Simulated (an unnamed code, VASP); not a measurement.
# Mg (Mg(0001) film of 2 layers) in two plane-wave programs, part 2 of 2

Aim: how closely do two programs agree when they are given the same cell, functional and k mesh? Of the first pair: The structure shown is the start of the unnamed-code relaxation below; VASP solves that cell, so the two are compared at the walk's first step.

VASP 6.6.1 and the unnamed code.

So far. Step 3 (VASP: single point, PBEsol, start cell, pair 1): The run ends at a pressure of -0.47 GPa, with forces up to 0.078 eV/Å.

### 6. VASP: single point, PBEsol, relaxed cell, pair 2

Level of this step: PBEsol; plane waves and PAW (Mg) (VASP).

The same cell, functional, mesh and smearing now go to VASP, with its own data sets.

The input, INCAR:

```
SYSTEM = Mg
PREC = Accurate
ENCUT = 520
EDIFF = 1E-06
NELM = 120
ISMEAR = 0
SIGMA = 0.1
LREAL = .FALSE.
ALGO = Normal
GGA = PS
NBANDS = 8
LORBIT = 11
LWAVE = .FALSE.
LCHARG = .FALSE.
ISIF = 2
LDIPOL = .TRUE.
IDIPOL = 3
DIPOL = 0.5 0.5 0.234
LVHAR = .TRUE.
LASPH = .TRUE.
GGA_COMPAT = .FALSE.
NELMDL = -8
KPAR = 2
```

The input, POSCAR:

```
Mg
1.0
    3.0829728887      0.0000000000      0.0000000000
   -1.5414864443      2.6699328408      0.0000000000
    0.0000000000      0.0000000000     29.0322659179
Mg
2
Direct
    0.3333333333      0.6666666667      0.1883597376
    0.6666666667      0.3333333333      0.2806401688
```

The input, KPOINTS:

```
Automatic mesh
0
Gamma
12 12 1
0 0 0
```

Potentials, in the order of the species: Mg (PBE family, release 64).

On the command line:

```bash
> mpirun -np 2 vasp_std
```

Some long numbers in the logs are rounded to 6 decimals here.

Output:

```text
[banner, memory and clock lines left out]
running    2 mpi-ranks, on    1 nodes
[...]
[... a notice as in an earlier step ...]

 LDA part: xc-table for (Slater+PW92), standard interpolation
 POSCAR, INCAR and KPOINTS ok, starting setup
[...]
entering main loop
       N       E                     dE             d eps       ncg     rms          rms(c)
DAV:   1     0.547275818031E+01    0.54728E+01   -0.12036E+03   304   0.306E+02
DAV:   2    -0.281513692693E+01   -0.82879E+01   -0.70991E+01   440   0.282E+01
DAV:   3    -0.288659610364E+01   -0.71459E-01   -0.71403E-01   424   0.485E+00
DAV:   4    -0.288722736743E+01   -0.63126E-03   -0.63126E-03   488   0.425E-01
[...]
DAV:  20    -0.277307317479E+01   -0.18151E-05   -0.12353E-07   384   0.579E-04    0.827E-05
DAV:  21    -0.277307463345E+01   -0.14587E-05   -0.45797E-08   376   0.333E-04    0.315E-05
DAV:  22    -0.277307482781E+01   -0.19436E-06   -0.59699E-09   312   0.114E-04
   1 F= -.27730748E+01 E0= -.27703010E+01  d E =-.554763E-02
```

From OUTCAR (step 6):

```text
  Total       -0.0071738     -0.0071738     -0.0070455     -0.0000000      0.0000000     -0.0000000
  in kB       -0.0480962     -0.0480962     -0.0472359     -0.0000000      0.0000000     -0.0000000
  external PRESSURE =      -0.0478094 kB  Pullay stress =       0.0000000 kB

 POSITION                                       TOTAL-FORCE (eV/Angst)
 -----------------------------------------------------------------------------------
     -0.00000      1.77996      5.46851        -0.000000      0.000000      0.002299
      1.54149      0.88998      8.14762         0.000000      0.000000     -0.002299
 -----------------------------------------------------------------------------------
    total drift:                                0.000000      0.000000     -0.000002

  FREE ENERGIE OF THE ION-ELECTRON SYSTEM (eV)
  ---------------------------------------------------
  free  energy   TOTEN  =        -2.7730748278 eV

  energy  without entropy=       -2.7675271976  energy(sigma->0) =       -2.77030101

[... 1 part as in an earlier step ...]

[... 2 further parts left out ...]
[key lines of the parts left out:]
E-fermi :  -2.5449
```

The run ends at a pressure of 0.00 GPa, with forces up to 0.0023 eV/Å.

### 7. Comparison

What differs besides the data sets and the points named for the pairs above, as far as they apply: the data sets hold 20 valence electrons in the unnamed code (on its default PAW (the set named soft_2) files) and 4 in VASP. Total energies have different zeros and are not compared.

The largest component of a force difference here is 3 meV/Å. Where the cell holds vacuum, a pressure given here is an average over it and none of the material.

### 8. The unnamed code: relaxation, PBEsol

This run makes the geometry at which the two programs are then compared.

The structure compared here is the end of the unnamed-code relaxation.

The input, input.yaml:

```yaml
crystal:
  lattice:
    - [3.0829728887, 0.0, 0.0]
    - [-1.5414864443, 2.6699328408, 0.0]
    - [0.0, 0.0, 29.0322659179]
  atoms:
    - { symbol: Mg, position: [0.3333333333, 0.6666666667, 0.1883597376] }
    - { symbol: Mg, position: [0.6666666667, 0.3333333333, 0.2806401688] }
  periodic: [true, true, false]
kpoints:
  mp_grid: { grid: [12, 12, 1] }
hamiltonian:
  xc: pbesol
scf:
  occupations: { method: methfessel_paxton, width: 0.2 }
output:
  forces: true
  stress: true
  eigenvalues: true
relax:
  adjacent_minimum: "off"
  f_tol: 0.001
  max_steps: 60
  cell: { stress_2d_tol: 0.002 }
```

On the command line:

```bash
> dft run input.yaml --threads 4 --pin off --max-ram 16384MiB --backend cpu --events-out ev --progress --plain --runs-dir out
```

Output:

```text
[...]
Crystal: 2 atoms, lattice volume = 238.974 Å³
Basis set: ecut = 420 eV, 4657 PW (Γ), exchange–correlation on 48×48×400 points (8 copies of the dense FFT grid, shifted against one another)
Bands: 14, of which v1, the nominal top of the filled ones, is band 10 counted from 1 (9 counted from 0)
Symmetry: 12 space group operations
[...]
k-points: 19 of 144
[...]
° read free of the cell's end (the report's vacuum.weakly_bound_levels)
--- Relaxed structure (4 steps of the walk, 4 accepted, 1 SCFs on fresh bases) ---
[...]
cell:  # Å, volume = 238.8710 Å³
    - [3.082307, -2.8861290063877794e-11, 0]
    - [-1.541154, 2.669356, 0]
    - [0, 0, 29.0322659179]
  atoms:
    - { symbol: Mg, position: [0.333333, 0.666667, 0.188412] }
    - { symbol: Mg, position: [0.666667, 0.333333, 0.280588] }
[key lines of the parts left out:]
SCF converged after 8 iterations
Free energy (F): -3823.429392 eV
Fermi energy:    -3.813244 eV
P = ½ c Tr σ = 0.0012 N/m
```

Run time: 5.3 s. Hardware: 4 threads of Arm Neoverse V1, shared host; peak memory 0.48 GiB.

### 9. VASP: single point, PBEsol, relaxed cell, pair 3

The same cell, functional, mesh and smearing now go to VASP, with its own data sets.

INCAR: that of step 6 with these lines changed.

```diff
@@ -5,4 +5,4 @@
 NELM = 120
-ISMEAR = 0
-SIGMA = 0.1
+ISMEAR = 1
+SIGMA = 0.2
 LREAL = .FALSE.
```

The input, POSCAR:

```
Mg
1.0
    3.0823072583      0.0000000000      0.0000000000
   -1.5411536291      2.6693563880      0.0000000000
    0.0000000000      0.0000000000     29.0322659179
Mg
2
Direct
    0.3333333333      0.6666666667      0.1884122330
    0.6666666667      0.3333333333      0.2805876734
```

KPOINTS is that of step 6.

On the command line:

```bash
> mpirun -np 2 vasp_std
```

Output:

```text
[... set-up lines as in an earlier step ...]
 entering main loop
       N       E                     dE             d eps       ncg     rms          rms(c)
DAV:   1     0.656071341561E+01    0.65607E+01   -0.11805E+03   304   0.307E+02
DAV:   2    -0.280994208883E+01   -0.93707E+01   -0.80293E+01   456   0.292E+01
DAV:   3    -0.288384606907E+01   -0.73904E-01   -0.73904E-01   400   0.483E+00
DAV:   4    -0.288477544925E+01   -0.92938E-03   -0.92938E-03   504   0.508E-01
[...]
DAV:  20    -0.277073584286E+01   -0.10958E-05   -0.93987E-08   392   0.468E-04    0.873E-05
DAV:  21    -0.277073740417E+01   -0.15613E-05   -0.54973E-08   368   0.366E-04    0.250E-05
DAV:  22    -0.277073758341E+01   -0.17924E-06   -0.67008E-09   336   0.120E-04
   1 F= -.27707376E+01 E0= -.27702554E+01  d E =-.144645E-02
```

From OUTCAR (step 9):

```text
  Total       -0.0065899     -0.0065899     -0.0090251     -0.0000000      0.0000000     -0.0000000
  in kB       -0.0442006     -0.0442006     -0.0605337     -0.0000000      0.0000000     -0.0000000
  external PRESSURE =      -0.0496450 kB  Pullay stress =       0.0000000 kB

 POSITION                                       TOTAL-FORCE (eV/Angst)
 -----------------------------------------------------------------------------------
     -0.00000      1.77957      5.47003        -0.000000      0.000000      0.003039
      1.54115      0.88979      8.14610         0.000000      0.000000     -0.003039
 -----------------------------------------------------------------------------------
    total drift:                                0.000000     -0.000000      0.000000

  FREE ENERGIE OF THE ION-ELECTRON SYSTEM (eV)
  ---------------------------------------------------
  free  energy   TOTEN  =        -2.7707375834 eV

  energy  without entropy=       -2.7692911361  energy(sigma->0) =       -2.77025543

[... 1 part as in an earlier step ...]

[... 2 further parts left out ...]
[key lines of the parts left out:]
E-fermi :  -2.5558
```

The run ends at a pressure of 0.00 GPa, with forces up to 0.0030 eV/Å.

### 10. Comparison

What differs besides the data sets and the points named for the pairs above, as far as they apply: the data sets hold 20 valence electrons in the unnamed code (on its default PAW (the set named soft_2) files) and 4 in VASP. Total energies have different zeros and are not compared.

The largest component of a force difference here is 3 meV/Å. Where the cell holds vacuum, a pressure given here is an average over it and none of the material.

### 11. Summary of results

```json
{"r.m.s. force difference (single point, PBEsol, start cell, pair 1)": "2.2 meV/Å", "r.m.s. force difference (single point, PBEsol, relaxed cell, pair 2)": "1.7 meV/Å", "r.m.s. force difference (single point, PBEsol, relaxed cell, pair 3)": "1.7 meV/Å"}
```

In words: The r.m.s. force difference is 2.2 meV/Å (single point, PBEsol, start cell, pair 1), within the 12 meV/Å picked in this series as the mark of a large difference. The data sets hold unlike numbers of valence electrons (20 in the unnamed code and 4 in VASP), so part of the differences may come from the potentials. Such differences can come from data sets, numerical settings and the points named under the comparisons, not from the functional's error against experiment.

[Lines on the potential files, build, host, timing and source positions are cut from VASP's logs without a mark.]

[Logs are printed without paths, hosts, clocks, repeated set-up lines and the standing remarks that a program may print on its own settings, such as how far it seeks lower states.]

[Hosts, paths, dates, database ids (printed as entryN), source tags and the programs' standing remarks are cut or masked in the printed files.]
